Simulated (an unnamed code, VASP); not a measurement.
# GeS2 in two plane-wave programs, part 2 of 2

Wanted: the spread between two codes on one cell, functional and k mesh. The cell is taken from a series of runs on this material, whose earlier steps may have relaxed, scaled, displaced or heated it; both programs get it as it stands.

VASP 6.6.1 and the unnamed code.

So far: The starting structure; VASP: zone-centre phonons, PBE, pair 1.

## (3) the unnamed code: zone-centre phonons, PBE, pair 1

Level of this step: the unnamed code beside VASP: Kohn-Sham DFT, plane waves, PBE (unnamed code).

The unnamed code runs on its PAW soft_1 files.

The same cell, functional, mesh and smearing now go to the unnamed code, which takes its cutoff from its data sets.

Input file input.yaml:

```yaml
crystal:
  lattice:
    - [3.2825398364, 0.0, 0.0]
    - [-1.6412699182, 2.930683389, 0.0]
    - [0.0, 0.0, 30.0]
  atoms:
    - { symbol: Ge, position: [0.3337701057, 0.6675402114, 0.3333333333] }
    - { symbol: S, position: [0.6664482804, 0.3328965609, 0.3846466833] }
    - { symbol: S, position: [0.6664482804, 0.3328965609, 0.2820199834] }
  periodic: [true, true, false]
kpoints:
  mp_grid: { grid: [15, 15, 1] }
hamiltonian:
  xc: pbe
  pseudopotentials: { kind: paw, paw: { folder: soft_1 } }
scf:
  occupations: { method: methfessel_paxton, width: 0.2 }
output:
  eigenvalues: true
phonons:
  method: dfpt
```

Command:

```console
$ dft run input.yaml --threads 4 --pin off --max-ram 16384MiB --backend cpu --events-out ev --progress --plain --runs-dir out
```

Numbers of over 12 decimals in the logs are rounded to 6 here.

Output:

```text
zone centre: on kpoints.mp_grid the ground state, and the responses unless they are solved on pairs of k-points, stand on 64 of the mesh's 225 k-points, reduced under 2 symmetry operations, with k and −k counted as one. Each operation leaves every solved displacement unchanged or reverses it
Engine: dft, aarch64-unknown-linux-gnu
Pseudopotentials: kind: paw
Pseudopotential: Ge, paw, valence charge 14, recommended cutoff 420 eV (normal), soft_1/Ge.paw
Pseudopotential: S, paw, valence charge 6, recommended cutoff 420 eV (normal), soft_1/S.paw
Functional definition: PBE
  parameter kappa = 0.804
  parameter beta = 0.066725
  exchange = pbe_x(kappa = kappa, mu = beta*pi^2/3)
  correlation = pbe_c(beta = beta)
Crystal: 3 atoms, lattice volume = 288.603 Å³
Basis set: ecut = 420 eV, 5709 PW (Γ), exchange–correlation on 48×48×432 points (8 copies of the dense FFT grid, shifted against one another)
Bands: 17, of which v1, the nominal top of the filled ones, is band 13 counted from 1 (12 counted from 0)
Symmetry: 4 space group operations
k-points: 64 of 225 (irreducible under 2 space group operations, time reversal used)
Non-local potential: Ge, projectors of the file, l = 0: 2, l = 1: 2, l = 2: 3, l = 3: 1
Non-local potential: S, projectors of the file, l = 0: 2, l = 1: 2, l = 2: 1
PAW form: soft (Blöchl's): semilocal exchange-correlation on the pseudo side does not see the compensation charge
PAW one-centre angular grid: Ge, 590 points (default); XC on 64 Gauss nodes
PAW one-centre angular grid: S, 110 points (default); XC on 64 Gauss nodes
Initial density: superposition of atomic densities (neutral atoms: chi_scale 0, normalization atom)
Initial wavefunctions: pseudopotential atomic-orbital guess
Functional: x = pbe(κ = 0.804, μ = 0.219515), c = pbe(β = 0.066725)
SCF iter   1: F=—  HF=-6098.984297 eV  |F-HF|=—  |Δ(HF+E_count)|=         —  Δρ=2.11e-2  dr2=1.48e0  ethr=3.10e-3  ⟨swp⟩=13.1  Hψ=9896  notcnv=0
preconditioner: auto → LDOS  [metal: Δε(μ)=0.046 eV  Ē_g=9.931 eV  σ=0.200 eV  W_gap=0.19  n_scr=16 (ndim 8)  ℏωp=8.7 eV  f_vac=0.763  D(μ)=0.52/eV (n_scr^D=4)  β→1.0]
SCF iter   2: F=—  HF=-6098.833287 eV  |F-HF|=—  |Δ(HF+E_count)|=   1.51e-1  S|Δr|=    0.00e0  Δρ=1.19e-2  dr2=8.14e-1  ethr=3.10e-3  ⟨swp⟩=5.0  Hψ=3582  notcnv=0
SCF iter   3: F=—  HF=-6098.604214 eV  |F-HF|=—  |Δ(HF+E_count)|=   2.29e-1  S|Δr|=    0.00e0  Δρ=1.50e-3  dr2=1.23e-2  ethr=3.10e-3  ⟨swp⟩=4.4  Hψ=2855  notcnv=0
SCF iter   4: F=—  HF=-6098.600924 eV  |F-HF|=—  |Δ(HF+E_count)|=   3.29e-3  S|Δr|=    0.00e0  Δρ=6.28e-4  dr2=2.76e-3  ethr=4.71e-5  ⟨swp⟩=3.1  Hψ=2532  notcnv=0
SCF iter   5: F=—  HF=-6098.600082 eV  |F-HF|=—  |Δ(HF+E_count)|=   8.41e-4  S|Δr|=    0.00e0  Δρ=1.56e-4  dr2=1.40e-4  ethr=1.06e-5  ⟨swp⟩=3.7  Hψ=2405  notcnv=0
SCF iter   6: F=—  HF=-6098.600055 eV  |F-HF|=—  |Δ(HF+E_count)|=   2.80e-5  S|Δr|=    0.00e0  Δρ=2.91e-5  dr2=5.08e-6  ethr=5.40e-7  ⟨swp⟩=2.9  Hψ=2319  notcnv=0
SCF iter   7: F=—  HF=-6098.600058 eV  |F-HF|=—  |Δ(HF+E_count)|=   3.45e-6  S|Δr|=    0.00e0  Δρ=7.04e-6  dr2=1.25e-7  ethr=1.95e-8  ⟨swp⟩=3.8  Hψ=2523  notcnv=0
SCF iter   8: F=—  HF=-6098.600061 eV  |F-HF|=—  |Δ(HF+E_count)|=   2.71e-6  S|Δr|=    0.00e0  Δρ=2.19e-6  dr2=1.43e-8  ethr=4.80e-10  ⟨swp⟩=3.2  Hψ=2459  notcnv=0
SCF iter   9: F=—  HF=-6098.600061 eV  |F-HF|=—  |Δ(HF+E_count)|=   1.11e-7  S|Δr|=    0.00e0  Δρ=5.39e-7  dr2=9.55e-10  ethr=5.51e-11  ⟨swp⟩=3.5  Hψ=2465  notcnv=0
SCF iter  10: F=—  HF=-6098.600061 eV  |F-HF|=—  |Δ(HF+E_count)|=   6.70e-9  S|Δr|=    0.00e0  Δρ=1.23e-7  dr2=3.46e-11  ethr=3.67e-12  ⟨swp⟩=3.0  Hψ=2234  notcnv=0
SCF iter  11: F=-6098.600061 eV  HF=-6098.600061 eV  |F-HF|=5.97e-10  |Δ(HF+E_count)|=   1.79e-9  S|Δr|=    0.00e0  Δρ=3.39e-8  dr2=2.51e-12  ethr=1.00e-12  ⟨swp⟩=14.5  Hψ=9562  notcnv=0
SCF 1 converged in 11 iterations: F = -6098.600061 eV  dr2 = 2.51e-12
  greatest PAW one-centre occupation: 0.999 electrons in one spin orbital (limit 2), on the Ge atom at site 0 (counted from 0), in its partial waves of l = 2
DFPT response loops at Γ: preconditioner auto → none (partly filled bands, converged f_vac=0.766); β = 0.50; Broyden in place of MSR1
SCF converged after 11 iterations
Stability not checked: this state was not tested for a lower state beside it, because cold or Methfessel-Paxton smearing, or corrected tetrahedra, fill the levels in a way that the test cannot read (fill_not_monotonic; see scf.lower_state_search)
Free energy (F): -6098.600061 eV
Harris-Foulkes:  -6098.600061 eV  (|F-HF|=5.97e-10)
Internal energy: -6098.598305 eV  (E = F + TS)
E sigma→0 (E₀):  -6098.599622 eV
Entropy (-TS):   -0.001756 eV (-0.585 meV/atom)
Fermi energy:    -5.868302 eV
Step filling:    the computed levels leave a gap of 0.0047 eV = 0.0 smearing widths at the electron count; against every level under it full and every level over it empty, smearing changes F+E_penalty+E_count by -0.728 meV and its σ→0 estimate by -0.289 meV
--- Per-component energies (eV) ---
  E_band       = -498.483414
  E_kinetic    = 302.847389
  E_local      = -41590.041952  (includes V_loc(G=0)·N_el)
  E_nonlocal   = 289.660119
  E_hartree    = 20521.623608
  E_xc         = -247.545239
  E_vxc        = -228.139416  (∫ρ·V_xc dr)
  E_paw        = -3233.489186  (= ΣΔE_a)
  E_vpaw       = -316.056775  (= ΣTr[D̂ρ^β])
  E_aug_tail   = 0.000017  (compensation charges beyond the density's cutoff)
  E_ewald      = 17858.346939
  E_smearing   = -0.001756  (= −TS)
  E_closure    = -0.000000  (closes the sum)
  Σ components = -6098.600061   (vs F -6098.600061, Δ=0.00e0)
--- Band table (eV; the first three rows and the last of 64) ---
  k-point 0: bands = [... 9 lower, -6.9064, -6.6849, -5.7958, -5.6061, -4.7553, -1.6162 (-1.6162°), -1.2716, -0.9070]
  k-point 1: bands = [... 9 lower, -7.4856, -6.7922, -6.1221, -5.6562, -4.3826, -1.7712 (-1.7712°), -1.1462, -0.6904]
  k-point 2: bands = [... 9 lower, -8.1213, -7.0681, -6.8562, -5.7922, -3.9980, -2.0419, -0.8463, -0.2876]
  k-point 63: bands = [... 9 lower, -10.3493, -10.0189, -7.8802, -6.6462, -4.9323, -2.6575, -0.5198, -0.1680]
  ° read free of the cell's end (the report's vacuum.weakly_bound_levels)
--- Phonons (Γ-DFPT): 6 representative perturbations + reference, on 64 of 225 k-points (Σ response iterations 21) ---
  k mesh reduced under 2 symmetry operations, with k and −k counted as one. Each operation leaves every solved displacement unchanged or reverses it
  ASR residual: 2.436e-5 → 0.000e0 eV/Å²; symmetrization residual: 4.774e-6 eV/Å²
  ASR residual per site (eV/Å²): 2.44e-5 2.04e-5 2.04e-5
  Γ frequencies (cm⁻¹): -184.93 -174.90 0.00 0.00 0.00 178.55 191.65 332.71 354.05
  non-analytic LO–TO correction: not included (Born effective charges unavailable; polar crystals: no LO–TO splitting at Γ)
```

It took 59 s on 4 threads of Arm Neoverse V1, shared host; peak memory 1.4 GiB.

The column dr2 measures how far the density is from self-consistency, as an energy; F and HF (Harris–Foulkes) agree once it is small.

## (4) Comparison

Known differences besides the potentials themselves: the unnamed code cuts the interaction across the vacuum, VASP repeats the sheet with a dipole correction (LDIPOL); the cutoff is 420 eV in the unnamed code and 500 eV in VASP. Total energies have different zeros and are not compared.

The two programs side by side:

| quantity | unnamed code | VASP | difference |
| --- | --- | --- | --- |
| frequency 3 of the sorted lists (cm⁻¹) | 0.0 | -128.4 | +128.4 |

That frequency is where the two lists differ most. Here are all the zone-centre modes by rising frequency (cm⁻¹; imaginary ones negative). Three are rigid translations and should lie at zero:

| program | modes |
| --- | --- |
| unnamed code | -184.9, -174.9, 0.0, 0.0, 0.0, 178.6, 191.7, 332.7, 354.1 |
| VASP | -186.5, -177.4, -128.4, -1.0, -0.8, 177.9, 188.7, 353.2, 354.2 |

Not compared: the zone-centre modes one by one (VASP has an acoustic mode far from zero). Where the cell holds vacuum, a pressure given here is an average over it and none of the material.

## (5) the unnamed code: zone-centre phonons, PBE, pair 2

Second derivatives magnify differences that forces hide, and they need a tight electronic threshold.

The cell is taken from a series of runs on this material, whose earlier steps may have relaxed, scaled, displaced or heated it; both programs get it as it stands.

input.yaml, the sections that differ from step 3:

```yaml
crystal:
  lattice:
    - [3.3840616871, 0.0, 0.0]
    - [-1.6920308435, 2.8427628873, 0.0]
    - [0.0, 0.0, 30.0]
  atoms:
    - { symbol: Ge, position: [0.3328751254, 0.6657502508, 0.3333333333] }
    - { symbol: S, position: [0.6668957706, 0.3337915413, 0.3846397751] }
    - { symbol: S, position: [0.6668957706, 0.3337915413, 0.2820268916] }
  periodic: [true, true, false]
# kpoints, hamiltonian, scf, output, phonons: as in step 3
```

Output:

```text
[...]
Crystal: 3 atoms, lattice volume = 288.603 Å³
Basis set: ecut = 420 eV, 5713 PW (Γ), exchange–correlation on 48×48×432 points (8 copies of the dense FFT grid, shifted against one another)
Bands: 17, of which v1, the nominal top of the filled ones, is band 13 counted from 1 (12 counted from 0)
Symmetry: 4 space group operations
k-points: 64 of 225 (irreducible under 2 space group operations, time reversal used)
[...]
k-point 2: bands = [... 9 lower, -8.0856, -7.3569, -6.7134, -6.0175, -4.1296, -1.8735, -1.1413, -0.3112]
  k-point 63: bands = [... 9 lower, -10.2289, -10.0373, -7.9355, -6.6982, -4.8107, -2.5914, -0.1085, 0.1148]
  ° read free of the cell's end (the report's vacuum.weakly_bound_levels)
[...]
ASR residual: 2.269e-5 → 0.000e0 eV/Å²; symmetrization residual: 6.277e-6 eV/Å²
  ASR residual per site (eV/Å²): 2.27e-5 4.92e-6 4.92e-6
  Γ frequencies (cm⁻¹): -184.82 -175.26 0.00 0.00 0.00 177.28 192.46 332.86 354.18
[...]
[key lines of the parts left out:]
SCF converged after 11 iterations
Free energy (F): -6098.600374 eV
Fermi energy:    -5.869749 eV
```

Wall time 67 s (4 threads of Arm Neoverse V1, shared host); peak memory 1.4 GiB.

## (6) VASP: zone-centre phonons, PBE, pair 2

The same cell, functional, mesh and smearing now go to VASP, with its own data sets.

Input file INCAR:

```
SYSTEM = GeS2
PREC = Accurate
ENCUT = 500
EDIFF = 1E-08
NELM = 120
ISMEAR = 1
SIGMA = 0.2
LREAL = .FALSE.
ALGO = Normal
GGA = PE
NBANDS = 19
LORBIT = 11
LWAVE = .FALSE.
LCHARG = .FALSE.
ISIF = 2
LDIPOL = .TRUE.
IDIPOL = 3
DIPOL = 0.5 0.5 0.333
LVHAR = .TRUE.
IBRION = 8
LASPH = .TRUE.
GGA_COMPAT = .FALSE.
NELMDL = -8
KPAR = 2
```

Input file POSCAR:

```
GeS2
1.0
    3.3840616871      0.0000000000      0.0000000000
   -1.6920308435      2.8427628873      0.0000000000
    0.0000000000      0.0000000000     30.0000000000
Ge S
1 2
Direct
    0.3328751254      0.6657502508      0.3333333333
    0.6668957706      0.3337915413      0.3846397751
    0.6668957706      0.3337915413      0.2820268916
```

Input file KPOINTS:

```
Automatic mesh
0
Gamma
15 15 1
0 0 0
```

Potentials, in the order of the species: Ge_d and S (PBE family, release 64).

Command:

```console
$ mpirun -np 2 vasp_std
```

Output:

```text
[... set-up lines as in an earlier step ...]
 entering main loop
       N       E                     dE             d eps       ncg     rms          rms(c)
DAV:   1     0.199458995186E+03    0.19946E+03   -0.11016E+04  2601   0.125E+03
DAV:   2     0.160358200061E+02   -0.18342E+03   -0.17638E+03  3235   0.255E+02
DAV:   3    -0.117126254199E+02   -0.27748E+02   -0.27547E+02  3365   0.116E+02
DAV:   4    -0.126110490564E+02   -0.89842E+00   -0.89507E+00  3399   0.266E+01
[...]
DAV:  27    -0.122275003130E+02   -0.66507E-07   -0.23025E-10  2557   0.907E-05    0.239E-05
DAV:  28    -0.122275003314E+02   -0.18395E-07    0.15886E-10  2406   0.569E-05    0.905E-06
DAV:  29    -0.122275003343E+02   -0.28967E-08    0.25328E-10  2226   0.380E-05
   1 F= -.12227500E+02 E0= -.12226993E+02  d E =-.152159E-02
 Linear response reoptimize wavefunctions to high precision
DAV:   1    -0.122275003354E+02   -0.11246E-08    0.26174E-10  2328   0.270E-05
DAV:   2    -0.122275003354E+02    0.50932E-10    0.26200E-10  1721   0.180E-05
 Linear response DOF=           6
 Linear response progress:
[...]
RMM:  11    -0.966479025028E-01   -0.24815E-06   -0.15114E-07  5391   0.401E-05    0.141E-05
RMM:  12    -0.966479434320E-01   -0.40929E-07    0.29833E-08  5136   0.363E-05    0.631E-06
RMM:  13    -0.966479421060E-01    0.13260E-08    0.26367E-08  5339   0.121E-05    0.469E-06
 first order change of Fermi-energy  -0.27621E-03
 force on displaced ion       2 direction 2 :   0.000   0.719  -0.092
 Linear response progress:
  Degree of freedom:   6/  6
       N       E                     dE             d eps       ncg     rms          rms(c)
RMM:   1    -0.176284365892E+00   -0.17628E+00   -0.88145E-02  5483   0.230E+00
RMM:   2    -0.144675812237E+00    0.31609E-01   -0.19613E-02  4988   0.742E-01    0.331E-01
RMM:   3    -0.143155551821E+00    0.15203E-02   -0.10705E-02  4994   0.363E-01    0.249E-01
RMM:   4    -0.140554998603E+00    0.26006E-02   -0.14671E-03  4755   0.175E-01    0.730E-02
[...]
RMM:  17    -0.141198050844E+00    0.55581E-06   -0.12036E-08  5186   0.625E-05    0.102E-05
RMM:  18    -0.141197706052E+00    0.34479E-06   -0.34076E-08  5080   0.603E-05    0.530E-06
RMM:  19    -0.141197697277E+00    0.87757E-08   -0.16654E-08  5064   0.237E-05    0.221E-06
 first order change of Fermi-energy   0.12232E+00
 force on displaced ion       2 direction 3 :  -0.000  -0.091 -13.450
 Linear response finished
```

Hardware: 2 MPI ranks of Intel Xeon Platinum 8488C (Sapphire Rapids), shared host.

OUTCAR, selected parts (step 6):

```text
  Total        0.5371599      1.7489731     -0.0802374      0.0000000      0.0000000      0.0000000
  in kB        2.9820439      9.7094259     -0.4454379      0.0000000      0.0000000      0.0000000
  external PRESSURE =       4.0820106 kB  Pullay stress =       0.0000000 kB

 POSITION                                       TOTAL-FORCE (eV/Angst)
 -----------------------------------------------------------------------------------
      0.00000      1.89257     10.00000         0.000000      0.002545      0.000000
      1.69203      0.94889     11.53919        -0.000000     -0.001272     -0.015320
      1.69203      0.94889      8.46081        -0.000000     -0.001272      0.015320
 -----------------------------------------------------------------------------------
    total drift:                               -0.000047      0.000216      0.000027

[... 1 part as in an earlier step ...]

[... 1 further part left out ...]
```

## (7) Differences

Compared:

| quantity | unnamed code | VASP | difference |
| --- | --- | --- | --- |
| frequency 3 of the sorted lists (cm⁻¹) | 0.0 | -128.4 | +128.4 |

That frequency is where the two lists differ most. Here are all the zone-centre modes by rising frequency (cm⁻¹; imaginary ones negative). Three are rigid translations and should lie at zero:

| program | modes |
| --- | --- |
| unnamed code | -184.8, -175.3, 0.0, 0.0, 0.0, 177.3, 192.5, 332.9, 354.2 |
| VASP | -186.6, -177.4, -128.4, -1.0, -0.4, 175.9, 189.5, 353.3, 354.3 |

Not compared: the zone-centre modes one by one (VASP has an acoustic mode far from zero). Where the cell holds vacuum, a pressure given here is an average over it and none of the material.

## (8) Summary of results

| Quantity | Value |
| --- | --- |
| difference in frequency 3 of the sorted lists (zone-centre phonons, PBE, pair 1) | 128 cm⁻¹ |
| difference in frequency 3 of the sorted lists (zone-centre phonons, PBE, pair 2) | 128 cm⁻¹ |

In words: The difference in frequency 3 of the sorted lists is 128 cm⁻¹ (zone-centre phonons, PBE, pair 1). What causes the difference of the zone-centre phonons, PBE, pair 1 pair stays open here. What causes the difference of the zone-centre phonons, PBE, pair 2 pair stays open here. How closely two codes agree says nothing of how well the functional describes the real material.

## Going back: the dipole correction in a response run

The input of VASP's phonon run in step 6 combines linear response (IBRION = 8) with the dipole correction (LDIPOL). VASP doesn't warn of that, but in this version the combination can spoil the modes that move atoms along the normal. The modes show it: a free slab can be moved in any direction at no cost, so three of them must be zero, yet only two lie within 10 cm⁻¹ of zero.

The rerun leaves the dipole correction out. Changes to INCAR:

```diff
-LDIPOL = .TRUE.
-IDIPOL = 3
-DIPOL = 0.5 0.5 0.333
-LVHAR = .TRUE.
-KPAR = 2
+KPAR = 8
```

KPAR shares the k points among the ranks. Before and after:

| run | LDIPOL |
| --- | --- |
| first run | on |
| rerun | off |
| finite displacements | on |

The modes in cm⁻¹, with imaginary ones negative and each column sorted, so that a row need not be the same vibration throughout:

| no. | first run | rerun | finite displacements | unnamed code, unchanged |
| --- | --- | --- | --- | --- |
| 1 | -186.6 | -186.6 | -186.7 | -184.8 |
| 2 | -177.4 | -177.4 | -177.4 | -175.3 |
| 3 | -128.4 | -1.0 | -0.6 | 0.0 |
| 4 | -1.0 | -0.4 | -0.2 | 0.0 |
| 5 | -0.4 | -0.4 | -0.2 | 0.0 |
| 6 | 175.9 | 175.9 | 175.7 | 177.3 |
| 7 | 189.5 | 189.5 | 190.0 | 192.5 |
| 8 | 353.3 | 331.8 | 332.1 | 332.9 |
| 9 | 354.3 | 353.2 | 353.2 | 354.2 |

Finite displacements (IBRION = 6) are an independent check, and do work with the dipole correction. Row by row, the rerun and that check differ by at most 0.6 cm⁻¹. The first run was on 2 MPI ranks of Intel Xeon Platinum 8488C (Sapphire Rapids), shared host. The new runs used another build of VASP 6.6.1, on 8 MPI ranks of AMD EPYC (Zen 3) in a virtual machine, shared host.

Other runs of this study shared this setting, and were rerun too (modes are numbered from the lowest):

| run | quantity | first | rerun |
| --- | --- | --- | --- |
| PBE phonon run, first cell vector 3.283 Å | mode 3 (cm⁻¹) | -128.4 | -1.0 |
|  | mode 8 (cm⁻¹) | 353.2 | 331.6 |

Row by row, the first run and the rerun differ most at no. 3 (-128.4 against -1.0 cm⁻¹) and no. 8 (353.3 against 331.8 cm⁻¹). Row by row, the rerun and the unnamed code differ by at most 3.0 cm⁻¹. These values supersede the first ones. Other numbers and conclusions above still rest on the first settings, and may be off too.

[Lines on the potential files, build, host, timing and source positions are cut from VASP's logs without a mark.]

[Logs are printed without paths, hosts, clocks, repeated set-up lines and the standing remarks that a program may print on its own settings, such as how far it seeks lower states.]

[Hosts, paths, dates, database ids (printed as entryN), source tags and the programs' standing remarks are cut or masked in the printed files.]

[VASP runs that did not converge can be left out without a line of their own.]
